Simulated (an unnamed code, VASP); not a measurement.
# Cross-check of SnH5CN2Cl3 between VASP and the unnamed code, part 2 of 2

One calculation is typed for both programs; each brings its own data sets. How far apart do they land? The cell is taken from a series of runs on this material, whose earlier steps may have relaxed, scaled, displaced or heated it; both programs get it as it stands.

VASP 6.6.1 and the unnamed code.

So far: The starting structure; VASP: G0W0 gap, PBE.

### Step 3. The unnamed code: G0W0 gap, PBE

Level of this step: the unnamed code beside VASP: G0W0 on Kohn-Sham DFT, plane waves, PBE (unnamed code).

The unnamed code runs on its PAW soft_1 files.

The same cell, functional and mesh now go to the unnamed code, which takes its cutoff from its data sets.

File input.yaml:

```yaml
crystal:
  lattice:
    - [6.040487, 0.0, 0.0]
    - [0.0, 3.859191, 4.153885]
    - [0.0, -3.859191, 4.153885]
  atoms:
    - { symbol: Sn, position: [0.5, 0.3791473433, 0.3791473433] }
    - { symbol: H, position: [0.2040232191, 0.7236718177, 0.7236718177] }
    - { symbol: H, position: [0.7959767809, 0.7236718177, 0.7236718177] }
    - { symbol: H, position: [0.329588876, 0.9145182277, 0.9145182277] }
    - { symbol: H, position: [0.670411124, 0.9145182277, 0.9145182277] }
    - { symbol: H, position: [0.0, 0.0517828811, 0.0517828811] }
    - { symbol: C, position: [0.0, 0.9202618522, 0.9202618522] }
    - { symbol: "N", position: [0.1908067308, 0.8460492313, 0.8460492313] }
    - { symbol: "N", position: [0.8091932692, 0.8460492313, 0.8460492313] }
    - { symbol: Cl, position: [0.5, 0.8458089138, 0.3482450316] }
    - { symbol: Cl, position: [0.5, 0.3482450316, 0.8458089138] }
    - { symbol: Cl, position: [0.0, 0.4130734247, 0.4130734247] }
kpoints:
  mp_grid: { grid: [2, 2, 2] }
hamiltonian:
  xc: pbe
  pseudopotentials: { kind: paw, paw: { folder: soft_1 } }
scf:
  occupations: { method: fixed }
gw:
  n_empty_bands: 728
  ecut_chi: 140
  qp_bands: [v4, c4]
  qp_kpoints: band_edges
  screening: { model: contour_deformation }
```

Launch:

```sh
dft run input.yaml --threads 2 --pin off --max-ram 92160MiB --backend cuda --events-out ev --progress --plain --runs-dir out --devices 1 --max-vram 13GiB
```

Numbers of over 12 decimals in the logs are rounded to 6 here.

Log:

```text
GPUs: using 1 of 1 available (devices: 1).
Engine: dft, x86_64-unknown-linux-gnu
Pseudopotentials: kind: paw
Pseudopotential: Sn, paw, valence charge 14, recommended cutoff 420 eV (normal), soft_1/Sn.paw
Pseudopotential: H, paw, valence charge 1, recommended cutoff 420 eV (normal), soft_1/H.paw
Pseudopotential: C, paw, valence charge 4, recommended cutoff 420 eV (normal), soft_1/C.paw
Pseudopotential: N, paw, valence charge 5, recommended cutoff 420 eV (normal), soft_1/N.paw
Pseudopotential: Cl, paw, valence charge 7, recommended cutoff 420 eV (normal), soft_1/Cl.paw
Functional definition: PBE
  parameter kappa = 0.804
  parameter beta = 0.066725
  exchange = pbe_x(kappa = kappa, mu = beta*pi^2/3)
  correlation = pbe_c(beta = beta)
device memory: the entry about to start is reckoned to put 1.7 GiB on a device that reports 25.2 GiB free (of which the cap on the GPU budget leaves the run 13.0 GiB)
GPU FFT provider: cuFFT
GPU libraries: cuBLAS 13.8.2, cuFFT 12.4.0, cuSOLVER 12.3.4
Crystal: 12 atoms, lattice volume = 193.666 Å³
Basis set: ecut = 420 eV, 3785 PW (Γ)
Bands: 39, of which v1, the nominal top of the filled ones, is band 27 counted from 1 (26 counted from 0)
Symmetry: 4 space group operations
Space group: Amm2 (ITA 38), of the structure as read, at distance tolerance 5.8e-5 Å
k-points: 6 of 8
Non-local potential: Sn, projectors of the file, l = 0: 2, l = 1: 2, l = 2: 2, l = 3: 1
Non-local potential: H, projectors of the file, l = 0: 2, l = 1: 1
Non-local potential: C, projectors of the file, l = 0: 2, l = 1: 2, l = 2: 1
Non-local potential: N, projectors of the file, l = 0: 2, l = 1: 2, l = 2: 1
Non-local potential: Cl, projectors of the file, l = 0: 2, l = 1: 2, l = 2: 1
PAW form: soft (Blöchl's): semilocal exchange-correlation on the pseudo side does not see the compensation charge
PAW one-centre angular grid: Sn, 590 points (default); XC on 64 Gauss nodes
PAW one-centre angular grid: H, 110 points (default); XC on 64 Gauss nodes
PAW one-centre angular grid: C, 110 points (default); XC on 64 Gauss nodes
PAW one-centre angular grid: N, 110 points (default); XC on 64 Gauss nodes
PAW one-centre angular grid: Cl, 110 points (default); XC on 64 Gauss nodes
Initial density: superposition of atomic densities (chi_scale 0.1, normalization cell), built separately for each of the 2 bonded fragments (scf.initial_density.interfragment_charge_transfer: auto; true builds it for the cell as a whole; a typed value also counts as a typed key of the start: scf.initial_density.chi_scale says what that changes, if anything)
Initial wavefunctions: pseudopotential atomic-orbital guess
GPU buffer pool allocated for 72000 grid points (all kernels)
GPU transforms: local potential and band sums: pruned to the plane-wave sphere, on 45×40×40
Functional: x = pbe(κ = 0.804, μ = 0.219515), c = pbe(β = 0.066725)
SCF iter   1: F=—  HF=-10369.823110 eV  |F-HF|=—  |Δ(HF+E_count)|=         —  Δρ=7.30e-2  dr2=8.90e0  ethr=3.10e-3  ⟨swp⟩=5.0  Hψ=908  notcnv=0  defer=56
preconditioner: auto → Resta (q_TF=auto, 2.205 Å⁻¹)  ε∞=2.9  [insulator: Δε(μ)=1.313 eV  Ē_g=12.386 eV  n_scr=28 (ndim 8)  ℏωp=16.9 eV  f_vac=0.053  ε∞_Penn≈2.9]
SCF iter   2: F=—  HF=-10367.347249 eV  |F-HF|=—  |Δ(HF+E_count)|=    2.48e0  Δρ=3.25e-2  dr2=1.40e0  ethr=3.10e-3  ⟨swp⟩=3.0  Hψ=512  notcnv=0  defer=58
SCF iter   3: F=—  HF=-10367.049572 eV  |F-HF|=—  |Δ(HF+E_count)|=   2.98e-1  Δρ=1.18e-2  dr2=2.29e-1  ethr=2.60e-3  ⟨swp⟩=2.0  Hψ=372  notcnv=0  defer=59
SCF iter   4: F=—  HF=-10367.025244 eV  |F-HF|=—  |Δ(HF+E_count)|=   2.43e-2  Δρ=2.76e-3  dr2=1.59e-2  ethr=4.24e-4  ⟨swp⟩=2.0  Hψ=337  notcnv=0  defer=60
SCF iter   5: F=—  HF=-10367.030530 eV  |F-HF|=—  |Δ(HF+E_count)|=   5.29e-3  Δρ=8.61e-4  dr2=1.75e-3  ethr=2.94e-5  ⟨swp⟩=2.0  Hψ=317  notcnv=0  defer=60
SCF iter   6: F=—  HF=-10367.032201 eV  |F-HF|=—  |Δ(HF+E_count)|=   1.67e-3  Δρ=1.68e-4  dr2=6.86e-5  ethr=3.23e-6  ⟨swp⟩=2.2  Hψ=361  notcnv=0  defer=60
SCF iter   7: F=—  HF=-10367.032228 eV  |F-HF|=—  |Δ(HF+E_count)|=   2.70e-5  Δρ=4.92e-5  dr2=5.31e-6  ethr=1.27e-7  ⟨swp⟩=2.0  Hψ=356  notcnv=0  defer=59
SCF iter   8: F=—  HF=-10367.032236 eV  |F-HF|=—  |Δ(HF+E_count)|=   7.69e-6  Δρ=1.01e-5  dr2=2.97e-7  ethr=9.84e-9  ⟨swp⟩=2.0  Hψ=290  notcnv=0  defer=60
SCF iter   9: F=-10367.032236 eV  HF=-10367.032236 eV  |F-HF|=2.11e-8  |Δ(HF+E_count)|=   4.85e-7  Δρ=2.21e-6  dr2=1.03e-8  ethr=1.85e-10  ⟨swp⟩=15.2  Hψ=1498  notcnv=0
SCF 1 converged in 9 iterations: F = -10367.032236 eV  dr2 = 1.03e-8
  greatest PAW one-centre occupation: 0.993 electrons in one spin orbital (limit 2), on the Sn atom at site 0 (counted from 0), in its partial waves of l = 2
device memory: the entry about to start is reckoned to put 2.2 GiB on a device that reports 28.1 GiB free (of which the cap on the GPU budget leaves the run 13.0 GiB)
NSCF: frozen V_eff on 6 k-points
the band table was solved once the SCF had ended and its energy, with any forces and stress, was formed, with the checks that follow a solve (1024 applications of the Hamiltonian). They found nothing against the state; the energy, forces and stress were not computed again (output.eigenvalues in the input reference)
device memory: the entry about to start is reckoned to put 4.4 GiB on a device that reports 27.9 GiB free (of which the cap on the GPU budget leaves the run 13.0 GiB)
NSCF: frozen V_eff on 6 k-points
G₀W₀ screening: q 1/6
[... further progress lines ...]
device memory: the entry about to start is reckoned to put 0.7 GiB on a device that reports 27.6 GiB free (of which the cap on the GPU budget leaves the run 13.0 GiB)
NSCF: frozen V_eff on 1 k-points
device memory: the entry about to start is reckoned to put 0.7 GiB on a device that reports 27.5 GiB free (of which the cap on the GPU budget leaves the run 13.0 GiB)
NSCF: frozen V_eff on 1 k-points
SCF converged after 9 iterations
Free energy (F): -10367.032236 eV
Harris-Foulkes:  -10367.032236 eV  (|F-HF|=2.11e-8)
Internal energy: -10367.032236 eV  (E = F + TS)
E sigma→0 (E₀):  -10367.032236 eV
Fermi energy:    2.654142 eV
--- Per-component energies (eV) ---
  E_band       = -412.163318
  E_kinetic    = 1038.976893
  E_local      = -3382.549551  (includes V_loc(G=0)·N_el)
  E_nonlocal   = 336.101779
  E_hartree    = 1334.134720
  E_xc         = -655.045324
  E_vxc        = -690.086994  (∫ρ·V_xc dr)
  E_paw        = -6705.693866  (= ΣΔE_a)
  E_vpaw       = -382.871672  (= ΣTr[D̂ρ^β])
  E_aug_tail   = -0.002695  (compensation charges beyond the density's cutoff)
  E_ewald      = -2332.954193
  E_smearing   = -0.000000  (= −TS)
  E_closure    = -0.000000  (closes the sum)
  Σ components = -10367.032236   (vs F -10367.032236, Δ=0.00e0)
--- Band table (eV; the first three rows and the last of 6) ---
  k-point 0: bands = [... 23 lower, 0.0348, 0.3789, 0.6127, 0.8170, 5.4898, 6.4699, 7.0050, 7.6090, ... 8 higher]
  k-point 1: bands = [... 23 lower, 0.4680, 0.4884, 0.7308, 1.1642, 5.1547, 5.5221, 6.5954, 7.4095, ... 8 higher]
  k-point 2: bands = [... 23 lower, 0.4074, 0.5926, 0.7047, 2.1342, 4.6107, 4.6765, 5.6696, 6.1860, ... 8 higher]
  k-point 5: bands = [... 23 lower, 0.2510, 0.6562, 0.9275, 2.6541, 4.0687, 4.5459, 4.6102, 5.6990, ... 8 higher]
--- G₀W₀: contour deformation, 7 samples at zero and on the imaginary axis and 1 off it, 8 q-points, 728 empty bands' worth ---
  eigenvalues of the whole cell's RPA ε∞ on this k-mesh (on a slab, of 1 + 4πα/V) = 6.7256, 7.4025, 7.6801; static W/v taken at q = 0 is 0.137814
  gw.qp_kpoints: band_edges: 6 of 6 stored k-points solved, in 1 pass; an edge of the gap read off the rows below is read off those points alone
  `?` marks the rows in doubt; gw_qp.tsv's column doubts and the gw_qp event give each row's grounds
    ik  band        ε_KS         Σx   Σc(E_QP)       V_xc       Z   E_QP_lin       E_QP  E_QP is
     0    24      0.0348   -20.4295     3.4908   -15.8285  0.7023    -1.1503    -1.0754  root
     0    25      0.3789   -20.4822     3.2512   -16.2311  0.7004    -0.6760    -0.6211  root
     0    26      0.6127   -20.0562     3.3493   -15.6356  0.6976    -0.5279    -0.4586  root
     0    27      0.8170   -20.4261     3.4939   -15.8244  0.6971    -0.3675    -0.2908  root
     0    28      5.4898    -8.7785    -4.3602   -14.2940  0.7476     6.7179     6.6450  root
     0    29      6.4699    -5.7169    -4.1185   -10.3426  0.7714     6.9862     6.9770  root
     0    30      7.0050    -9.1273    -4.4289   -13.9515  0.7079     7.4065     7.4002  root
     0    31      7.6090    -7.2807    -4.2670   -11.9192  0.7354     7.9870     7.9806  root
     1    24      0.4680   -19.9404     3.3200   -15.5460  0.6979    -0.6761    -0.6063  root
     1    25      0.4884   -21.0349     3.2165   -16.7929  0.7118    -0.5921    -0.5371  root
     1    26      0.7308   -20.1847     3.4881   -15.5837  0.6966    -0.4607    -0.3821  root
     1    27      1.1642   -19.7947     2.1778   -16.7195  0.7202     0.2275     0.2668  root
     1    28      5.1547    -8.3616    -4.0316   -12.8006  0.7475     5.5682     5.5620  root
     1    29      5.5221    -8.9556    -4.4478   -14.5935  0.7455     6.7940     6.7122  root
     1    30      6.5954    -8.8528    -4.2248   -13.4550  0.7213     6.9779     6.9729  root
     1    31      7.4095    -7.0133    -4.3943   -12.0844  0.7526     8.1049     8.0863  root
     2    24      0.4074   -19.6224     3.3918   -15.1472  0.6961    -0.7504    -0.6759  root
     2    25      0.5926   -21.4621     3.1556   -17.2861  0.7189    -0.4800    -0.4278  root
     2    26      0.7047   -20.0640     3.4662   -15.4896  0.6969    -0.4820    -0.4035  root
     2    27      2.1342   -19.6910     1.6100   -17.2688  0.7302     1.2910     1.3220  root
     2    28      4.6107    -7.8326    -3.9124   -12.0848  0.7545     4.9544     4.9504  root
     2    29      4.6765    -7.5591    -3.9587   -11.9357  0.7544     5.1006     5.0944  root
     2    30      5.6696    -9.1622    -4.5305   -14.8807  0.7415     6.9387     6.8576  root
     2    31      6.1860    -8.7263    -4.0273   -13.1120  0.7328     6.5489     6.5444  root
[...]
4    30      5.6272    -9.1772    -4.5461   -14.9778  0.7433     6.9838     6.8818  root ?
     4    31      7.2005    -8.5396    -4.2762   -13.2655  0.7315     7.6582     7.6500  root
     5    24      0.2510   -20.8627     3.3369   -16.4546  0.7080    -0.8848    -0.8203  root
     5    25      0.6562   -20.2623     3.3400   -15.8465  0.7005    -0.4878    -0.4196  root
     5    26      0.9275   -20.6825     3.4349   -16.1484  0.7005    -0.2443    -0.1717  root
     5    27      2.6541   -19.2940     1.3581   -17.1411  0.7353     1.8345     1.8594  root
     5    28      4.0687    -7.0328    -3.7460   -11.0576  0.7592     4.3500     4.3475  root
     5    29      4.5459    -7.9086    -3.9317   -12.1912  0.7557     4.9010     4.8967  root
     5    30      4.6102    -7.3994    -3.9115   -11.6439  0.7556     4.9471     4.9433  root
     5    31      5.6990    -9.3514    -4.6158   -15.2555  0.7416     7.1038     6.9872  root ?
```

Elapsed: 35 s, on 1 × NVIDIA H100 80GB HBM3 (shared by up to 6 runs) with 2 threads of AMD EPYC 7R13 (Zen 3), shared host; peak memory 1.9 GiB.

### Step 4. Side by side

Known differences besides the potentials themselves: fixed occupations in the unnamed code, narrow Gaussian smearing in VASP; the cutoff is 420 eV in the unnamed code and 450 eV in VASP; VASP leaves aspherical gradient terms in its spheres out (LASPH is not set), the unnamed code keeps them; the unnamed code integrates over frequency by contour deformation, VASP on a grid of NOMEGA points; the unnamed code's G0W0 levels solve the quasiparticle equation, VASP's are linearised. Total energies have different zeros and are not compared.

The two programs side by side:

```csv
quantity,unnamed code,VASP,difference
G0W0 gap on the mesh (eV),2.49,2.53,-0.05
Kohn-Sham gap under it (eV),1.41,1.41,0.00
```

### Step 5. Summary of results

```json
{
  "difference in G0W0 gap on the mesh (G0W0 gap, PBE)": "-0.046 eV"
}
```

The difference in G0W0 gap on the mesh is -0.046 eV (G0W0 gap, PBE). How closely two codes agree says nothing of how well the functional describes the real material.

[Lines on the potential files, build, host, timing and source positions are cut from VASP's logs without a mark.]

[Logs are printed without paths, hosts, clocks, repeated set-up lines and the standing remarks that a program may print on its own settings, such as how far it seeks lower states.]

[Hosts, paths, dates, database ids (printed as entryN), source tags and the programs' standing remarks are cut or masked in the printed files.]
